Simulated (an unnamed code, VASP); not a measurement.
# Hf18GeH10O39 in two plane-wave programs, part 2 of 2

Wanted: the spread between two codes on one cell, functional and k mesh. The cell is taken from a series of runs on this material, whose earlier steps may have relaxed, scaled, displaced or heated it; both programs get it as it stands.

VASP 6.6.1 and the unnamed code.

So far: The starting structure; VASP: single point, r2SCAN with D4.

## (3) the unnamed code: single point, r2SCAN with D4

Level of this step: the unnamed code beside VASP: Kohn-Sham DFT, plane waves, r2SCAN with D4 (unnamed code).

The unnamed code runs on its default PAW (the set named soft_2) files.

The same cell, functional, mesh and smearing now go to the unnamed code, which takes its cutoff from its data sets.

The input, input.yaml:

```yaml
crystal:
  lattice:
    - [10.77631, 0.0, 0.0]
    - [-5.38815, 9.33256, 0.0]
    - [0.0, 0.0, 22.31226]
  atoms:
    - { symbol: Hf, position: [0.99101, 0.00266, 0.07846] }
    - { symbol: O, position: [0.00866, 0.01302, 0.17078] }
    - { symbol: Hf, position: [0.23645, 0.12786, 0.20291] }
    - { symbol: O, position: [0.23657, 0.1102, 0.10504] }
    - { symbol: O, position: [0.10464, 0.21398, 0.04297] }
    - { symbol: O, position: [0.12197, 0.2366, 0.23624] }
    - { symbol: Hf, position: [0.99684, 0.33433, 0.07259] }
    - { symbol: O, position: [0.98864, 0.32804, 0.1667] }
    - { symbol: Hf, position: [0.21764, 0.44071, 0.20636] }
    - { symbol: O, position: [0.22401, 0.43622, 0.11539] }
    - { symbol: O, position: [0.13227, 0.52366, 0.0325] }
    - { symbol: O, position: [0.0965, 0.53117, 0.24014] }
    - { symbol: Hf, position: [0.97412, 0.68963, 0.09605] }
    - { symbol: O, position: [0.99505, 0.69678, 0.19403] }
    - { symbol: Hf, position: [0.22023, 0.76044, 0.21953] }
    - { symbol: O, position: [0.19233, 0.74388, 0.10988] }
    - { symbol: O, position: [0.09, 0.87967, 0.04899] }
    - { symbol: O, position: [0.1146, 0.97497, 0.26737] }
    - { symbol: Hf, position: [0.3077, 0.95522, 0.08908] }
    - { symbol: O, position: [0.27233, 0.95749, 0.17768] }
    - { symbol: Hf, position: [0.56124, 0.11126, 0.20922] }
    - { symbol: O, position: [0.52706, 0.06627, 0.11915] }
    - { symbol: O, position: [0.48484, 0.28744, 0.04524] }
    - { symbol: O, position: [0.44542, 0.20775, 0.23821] }
    - { symbol: Hf, position: [0.32858, 0.32659, 0.07489] }
    - { symbol: O, position: [0.35658, 0.33588, 0.16682] }
    - { symbol: Hf, position: [0.55967, 0.455, 0.21277] }
    - { symbol: O, position: [0.6104, 0.50987, 0.12777] }
    - { symbol: O, position: [0.44282, 0.54938, 0.03954] }
    - { symbol: O, position: [0.42216, 0.53295, 0.243] }
    - { symbol: Hf, position: [0.31796, 0.64296, 0.07654] }
    - { symbol: O, position: [0.33185, 0.66875, 0.17784] }
    - { symbol: Hf, position: [0.53498, 0.7607, 0.22087] }
    - { symbol: O, position: [0.56266, 0.75671, 0.1192] }
    - { symbol: O, position: [0.43098, 0.85944, 0.04745] }
    - { symbol: O, position: [0.44081, 0.89976, 0.24016] }
    - { symbol: Hf, position: [0.64684, 0.96305, 0.08913] }
    - { symbol: O, position: [0.67576, 0.97641, 0.18241] }
    - { symbol: Hf, position: [0.89647, 0.12474, 0.20379] }
    - { symbol: O, position: [0.87074, 0.10267, 0.10785] }
    - { symbol: O, position: [0.78962, 0.26404, 0.04305] }
    - { symbol: O, position: [0.77647, 0.21776, 0.24154] }
    - { symbol: Hf, position: [0.68719, 0.36553, 0.07567] }
    - { symbol: O, position: [0.66849, 0.3215, 0.16597] }
    - { symbol: Hf, position: [0.88359, 0.43266, 0.20737] }
    - { symbol: O, position: [0.90892, 0.48067, 0.11703] }
    - { symbol: O, position: [0.78953, 0.57656, 0.03936] }
    - { symbol: O, position: [0.74391, 0.47606, 0.25987] }
    - { symbol: Hf, position: [0.66063, 0.66795, 0.06759] }
    - { symbol: O, position: [0.6864, 0.69039, 0.22214] }
    - { symbol: Hf, position: [0.90423, 0.81886, 0.22671] }
    - { symbol: O, position: [0.85867, 0.78176, 0.12178] }
    - { symbol: O, position: [0.76754, 0.88521, 0.03834] }
    - { symbol: O, position: [0.85491, 0.9687, 0.26919] }
    - { symbol: O, position: [0.89215, 0.71751, 0.3083] }
    - { symbol: H, position: [0.85542, 0.74486, 0.34241] }
    - { symbol: H, position: [0.79471, 0.56502, 0.28716] }
    - { symbol: O, position: [0.18909, 0.78882, 0.30568] }
    - { symbol: H, position: [0.09239, 0.73209, 0.32199] }
    - { symbol: H, position: [0.15374, 0.92634, 0.29254] }
    - { symbol: O, position: [0.59645, 0.81805, 0.30802] }
    - { symbol: H, position: [0.5498, 0.86403, 0.32771] }
    - { symbol: H, position: [0.76146, 0.9219, 0.29251] }
    - { symbol: Ge, position: [0.47097, 0.45847, 0.38496] }
    - { symbol: H, position: [0.44986, 0.36605, 0.4407] }
    - { symbol: H, position: [0.6096, 0.60341, 0.39098] }
    - { symbol: H, position: [0.48359, 0.3775, 0.33047] }
    - { symbol: H, position: [0.34237, 0.48059, 0.37651] }
kpoints:
  mp_grid: { grid: [1, 1, 1] }
hamiltonian:
  xc: r2scan
  dispersion: d4
scf:
  occupations: { method: fermi_dirac, width: 0.025 }
output:
  forces: true
```

Started as:

```console
$ dft run input.yaml --threads 6 --pin off --max-ram 102400MiB --backend cuda --events-out ev --progress --plain --runs-dir out
```

Numbers of over 12 decimals in the logs are rounded to 6 here.

Log:

```text
Engine: dft, x86_64-unknown-linux-gnu
Pseudopotentials: kind: paw
Pseudopotential: Hf, paw, valence charge 26, recommended cutoff 500 eV (meta_gga), Hf.paw
Pseudopotential: O, paw, valence charge 6, recommended cutoff 500 eV (meta_gga), O.paw
Pseudopotential: H, paw, valence charge 1, recommended cutoff 500 eV (meta_gga), H.paw
Pseudopotential: Ge, paw, valence charge 14, recommended cutoff 500 eV (meta_gga), Ge.paw
Functional definition: r2SCAN
  parameter k0 = 0.174
  parameter k1 = 0.065
  parameter a1 = 4.9479
  exchange = r2scan_x(k0 = k0, k1 = k1, a1 = a1)
  correlation = r2scan_c
device memory: the entry about to start is reckoned to put 6.1 GiB on a device that reports 50.9 GiB free
GPU FFT provider: cuFFT
GPU libraries: cuBLAS 13.8.2, cuFFT 12.4.0, cuSOLVER 12.3.4
Crystal: 68 atoms, lattice volume = 2243.956 Å³
Basis set: ecut = 500 eV, 56949 PW (Γ), exchange–correlation on 320×320×720 points (64 copies of the dense FFT grid, shifted against one another)
Bands: 431, of which v1, the nominal top of the filled ones, is band 363 counted from 1 (362 counted from 0)
Symmetry: 1 space group operations
Space group: P1 (ITA 1), of the structure as read, at distance tolerance 1.3e-4 Å
k-points: 1
Non-local potential: Hf, projectors of the file, l = 0: 3, l = 1: 2, l = 2: 2, l = 3: 3
Non-local potential: O, projectors of the file, l = 0: 2, l = 1: 2, l = 2: 1
Non-local potential: H, projectors of the file, l = 0: 2, l = 1: 1
Non-local potential: Ge, projectors of the file, l = 0: 2, l = 1: 2, l = 2: 3, l = 3: 1
PAW form: soft (Blöchl's): semilocal exchange-correlation on the pseudo side does not see the compensation charge
PAW frozen core: Hf, regenerated for the run's functional (the file was generated under x = pbe(κ = 0.804, μ = 0.219515), c = pbe(β = 0.066725))
PAW frozen core: O, regenerated for the run's functional (the file was generated under x = pbe(κ = 0.804, μ = 0.219515), c = pbe(β = 0.066725))
PAW frozen core: Ge, regenerated for the run's functional (the file was generated under x = pbe(κ = 0.804, μ = 0.219515), c = pbe(β = 0.066725))
PAW one-centre angular grid: Hf, 974 points (default); XC on 160 Gauss nodes
PAW one-centre angular grid: O, 302 points (default); XC on 160 Gauss nodes
PAW one-centre angular grid: H, 302 points (default); XC on 160 Gauss nodes
PAW one-centre angular grid: Ge, 590 points (default); XC on 160 Gauss nodes
Initial density: superposition of atomic densities (neutral atoms: chi_scale 0, normalization atom), corrected by the library's trained network
Initial wavefunctions: pseudopotential atomic-orbital guess
GPU buffer pool allocated for 1152000 grid points (all kernels)
GPU transforms: local potential: pruned to the plane-wave sphere, on 80×80×162; band sums: pruned to the plane-wave sphere, on 80×80×180
Functional: x = r2scan, c = r2scan; τ floored in thin density (d = 2e-4 eV/Å³)
SCF iter   1: F=—  HF=-309931.652358 eV  |F-HF|=—  |Δ(HF+E_count)|=         —  Δρ=6.87e-3  dr2=1.10e0  dr2_τ=4.17e0  ethr=1.77e-3  ⟨swp⟩=6.0  Hψ=1525  notcnv=0  defer=33
preconditioner: auto → Resta (q_TF=auto, 2.261 Å⁻¹)  ε∞=2.3  [insulator: Δε(μ)=4.916 eV  Ē_g=18.382 eV  σ=0.025 eV  W_gap=1.00  n_scr=412 (ndim 8)  ℏωp=20.6 eV  f_vac=0.649  D(μ)=0.00/eV (n_scr^D=0)  ε∞_Penn≈2.3  vacuum switching on, ρ_ref=2.5e-2 e/Å³]
SCF iter   2: F=—  HF=-309932.227467 eV  |F-HF|=—  |Δ(HF+E_count)|=   5.75e-1  Δρ=3.58e-3  dr2=1.11e-1  dr2_τ=5.63e-2  ethr=1.51e-4  ⟨swp⟩=3.0  Hψ=868  notcnv=0  defer=63
SCF iter   3: F=—  HF=-309932.244555 eV  |F-HF|=—  |Δ(HF+E_count)|=   1.71e-2  Δρ=1.72e-3  dr2=3.52e-2  dr2_τ=4.67e-3  ethr=1.53e-5  ⟨swp⟩=3.0  Hψ=635  notcnv=0  defer=52
automatic band count: iteration 3 solves 420 bands in place of 431: the levels show a gap, and the empty bands left out lie too high to hold charge; the band table lists the bands solved (type scf.n_extra_bands for more)
SCF iter   4: F=—  HF=-309932.258656 eV  |F-HF|=—  |Δ(HF+E_count)|=   1.41e-2  Δρ=1.23e-3  dr2=2.92e-2  dr2_τ=3.14e-3  ethr=4.84e-6  ⟨swp⟩=2.0  Hψ=654  notcnv=0  defer=52
SCF iter   5: F=—  HF=-309932.258920 eV  |F-HF|=—  |Δ(HF+E_count)|=   2.64e-4  Δρ=2.45e-4  dr2=1.08e-3  dr2_τ=9.30e-5  ethr=4.02e-6  ⟨swp⟩=2.0  Hψ=626  notcnv=0  defer=52
SCF iter   6: F=—  HF=-309932.247934 eV  |F-HF|=—  |Δ(HF+E_count)|=   1.10e-2  Δρ=7.12e-5  dr2=9.89e-5  dr2_τ=1.10e-5  ethr=1.49e-7  ⟨swp⟩=3.0  Hψ=658  notcnv=0  defer=52
SCF iter   7: F=—  HF=-309932.252870 eV  |F-HF|=—  |Δ(HF+E_count)|=   4.94e-3  Δρ=2.32e-5  dr2=1.01e-5  dr2_τ=1.59e-6  ethr=1.36e-8  ⟨swp⟩=2.0  Hψ=705  notcnv=0  defer=52
SCF iter   8: F=—  HF=-309932.252881 eV  |F-HF|=—  |Δ(HF+E_count)|=   1.09e-5  Δρ=8.48e-6  dr2=1.33e-6  dr2_τ=2.03e-7  ethr=1.40e-9  ⟨swp⟩=3.0  Hψ=781  notcnv=0  defer=52
SCF iter   9: F=—  HF=-309932.252882 eV  |F-HF|=—  |Δ(HF+E_count)|=   1.56e-6  Δρ=3.79e-6  dr2=2.92e-7  dr2_τ=4.29e-8  ethr=1.83e-10  ⟨swp⟩=3.0  Hψ=747  notcnv=0  defer=52
SCF iter  10: F=-309932.252882 eV  HF=-309932.252882 eV  |F-HF|=2.69e-8  |Δ(HF+E_count)|=   7.44e-8  Δρ=1.23e-6  dr2=2.52e-8  dr2_τ=4.78e-9  ethr=1.38e-11  ⟨swp⟩=5.0  Hψ=1684  notcnv=0
SCF 1 converged in 10 iterations: F = -309932.252882 eV  dr2 = 2.52e-8
  greatest PAW one-centre occupation: 0.999 electrons in one spin orbital (limit 2), on the Hf atom at site 0 (counted from 0), in its partial waves of l = 3
SCF converged after 10 iterations
Free energy (F): -309932.252882 eV
Harris-Foulkes:  -309932.252882 eV  (|F-HF|=2.69e-8)
Internal energy: -309932.252882 eV  (E = F + TS)
E sigma→0 (E₀):  -309932.252882 eV
Fermi energy:    1.424087 eV
--- Per-component energies (eV) ---
  E_band       = -11039.819610
  E_kinetic    = 14653.868877
  E_local      = -1019637.429496  (includes V_loc(G=0)·N_el)
  E_nonlocal   = -20169.036380
  E_hartree    = 499642.738338
  E_xc         = -8107.912821
  E_vxc        = -9578.949714  (∫ρ·V_xc dr)
  E_paw        = -133397.912523  (= ΣΔE_a)
  E_vpaw       = 23867.994787  (= ΣTr[D̂ρ^β])
  E_aug_tail   = 0.035885  (compensation charges beyond the density's cutoff)
  E_vtau       = 538.251470  (kinetic-family band-sum trace: ∫τ·v_τ [+ j·A + Jᵃ·Aᵃ] dr)
  E_ewald      = 357082.756700
  E_disp       = -2.817395  (pairwise vdW)
  E_core_change = 3.455932  (= ΣΔE_core)
  E_smearing   = -0.000000  (= −TS)
  E_closure    = 0.000000  (closes the sum)
  Σ components = -309932.252882   (vs F -309932.252882, Δ=0.00e0)
--- Forces (eV/Å), atoms counted from 1 ---
  atom   1  Hf     0.08025569    -0.11650544     0.14943993
  atom   2  O     -0.01723334     0.00993742    -0.02072925
  atom   3  Hf     0.00666927    -0.06105322    -0.01275879
  atom   4  O     -0.06834730     0.20324516    -0.12656336
  atom   5  O     -0.01231165     0.19753339     0.35549114
  atom   6  O     -0.00638544     0.09920682    -0.22221590
  atom   7  Hf    -0.20802552     0.21927508    -0.05212412
  atom   8  O     -0.03202582    -0.06661261     0.02794066
  atom   9  Hf     0.01215580    -0.02450597    -0.09219374
  atom  10  O      0.08252224    -0.02355904     0.14832565
  atom  11  O      0.16134785    -0.15557515     0.26259544
  atom  12  O      0.01181511     0.01138902    -0.19638354
  atom  13  Hf     0.01276966    -0.04491477    -0.15946010
  atom  14  O     -0.02446272     0.04141809    -0.03092867
  atom  15  Hf     0.00462332     0.06062185     0.08900303
  atom  16  O      0.04691376    -0.16872911    -0.04190825
  atom  17  O     -0.15677948     0.07603713     0.37939667
  atom  18  O      0.25197100    -0.20134196    -0.00574122
  atom  19  Hf    -0.10805791    -0.07466330     0.03939187
  atom  20  O     -0.00241235    -0.01252570    -0.08163588
  atom  21  Hf     0.00055196     0.01081420    -0.07651093
  atom  22  O     -0.07350330    -0.01827454     0.19703093
  atom  23  O     -0.05242860     0.26828910     0.25160046
  atom  24  O      0.00356459    -0.04871268    -0.20734156
[...]
atom  61  O     -0.34921526     0.13906419    -0.11369469
  atom  62  H      0.33266214    -0.19638241    -0.18139145
  atom  63  H      0.29307318     0.16188285    -0.19845991
  atom  64  Ge     0.00349974     0.03557405     0.03124350
  atom  65  H     -0.03855978     0.15555988    -0.21421301
  atom  66  H     -0.13222733    -0.26116950    -0.03184243
  atom  67  H     -0.07535670     0.12127463     0.17718190
  atom  68  H      0.24695266    -0.03812130     0.03343632
  max |Σ_I F_I| component: 8.97e-5 eV/Å
```

It took 5.1 s on 1 × NVIDIA H100 80GB HBM3 with 6 threads of AMD EPYC 7R13 (Zen 3), shared host; peak memory 1.8 GiB.

## (4) Comparison

Known differences besides the potentials themselves: VASP keeps PBE cores, the unnamed code makes them for the functional; the data sets hold 726 valence electrons in the unnamed code (on its default PAW (the set named soft_2) files) and 438 in VASP; the cutoff is 500 eV in the unnamed code and 580 eV in VASP (PREC = Accurate, projectors in real space). Total energies have different zeros and are not compared.

The two programs side by side:

| quantity | unnamed code | VASP | difference |
| --- | --- | --- | --- |
| gap on the k mesh (eV) | 4.714 | 4.694 | +0.020 |

Forces on 10 of the 68 atoms, those with the largest forces and the largest differences (eV/Å; atoms numbered as in POSCAR):

| atom | unnamed code x, y, z | VASP x, y, z |
| --- | --- | --- |
| Hf13 | 0.009, -0.259, 0.321 | 0.054, -0.332, 0.485 |
| O25 | 0.161, -0.156, 0.263 | 0.230, -0.212, 0.410 |
| O29 | -0.157, 0.076, 0.379 | -0.192, 0.048, 0.528 |
| O33 | -0.052, 0.268, 0.252 | -0.060, 0.349, 0.357 |
| O41 | 0.123, -0.119, 0.351 | 0.124, -0.171, 0.470 |
| O45 | 0.077, 0.142, 0.347 | 0.088, 0.244, 0.449 |
| O49 | -0.127, -0.034, 0.328 | -0.166, -0.034, 0.468 |
| O55 | -0.282, 0.189, 0.063 | -0.228, 0.195, -0.202 |
| O56 | -0.280, -0.262, -0.155 | -0.158, -0.196, -0.400 |
| O57 | -0.349, 0.139, -0.114 | -0.247, 0.046, -0.364 |

The forces differ by 76 meV/Å r.m.s., which is 43.5 % of the r.m.s. force of 0.174 eV/Å (both taken over all components). A gap on the mesh is an upper bound, since the band edges may lie between its points; neither run holds spin-orbit coupling, which can move the band edges of a compound of Hf. Where the cell holds vacuum, a pressure given here is an average over it and none of the material.

## (5) Summary of results

```
r.m.s. force difference (single point, r2SCAN with D4) : 76 meV/Å
```

What this shows: The r.m.s. force difference is 76 meV/Å (single point, r2SCAN with D4), beyond the 12 meV/Å picked in this series as the mark of a large difference. The data sets hold unlike numbers of valence electrons (726 in the unnamed code and 438 in VASP), so part of the differences may come from the potentials. What causes the difference of the single point, r2SCAN with D4 pair stays open here. VASP runs on this material, other cells and data sets included, that failed, at least at their first try: single point, r2SCAN (not converged). Such differences can come from data sets, numerical settings and the points named under the comparisons, not from the functional's error against experiment.

[Lines on the potential files, build, host, timing and source positions are cut from VASP's logs without a mark.]

[Logs are printed without paths, hosts, clocks, repeated set-up lines and the standing remarks that a program may print on its own settings, such as how far it seeks lower states.]

[Hosts, paths, dates, database ids (printed as entryN), source tags and the programs' standing remarks are cut or masked in the printed files.]

[VASP runs that did not converge can be left out without a line of their own.]
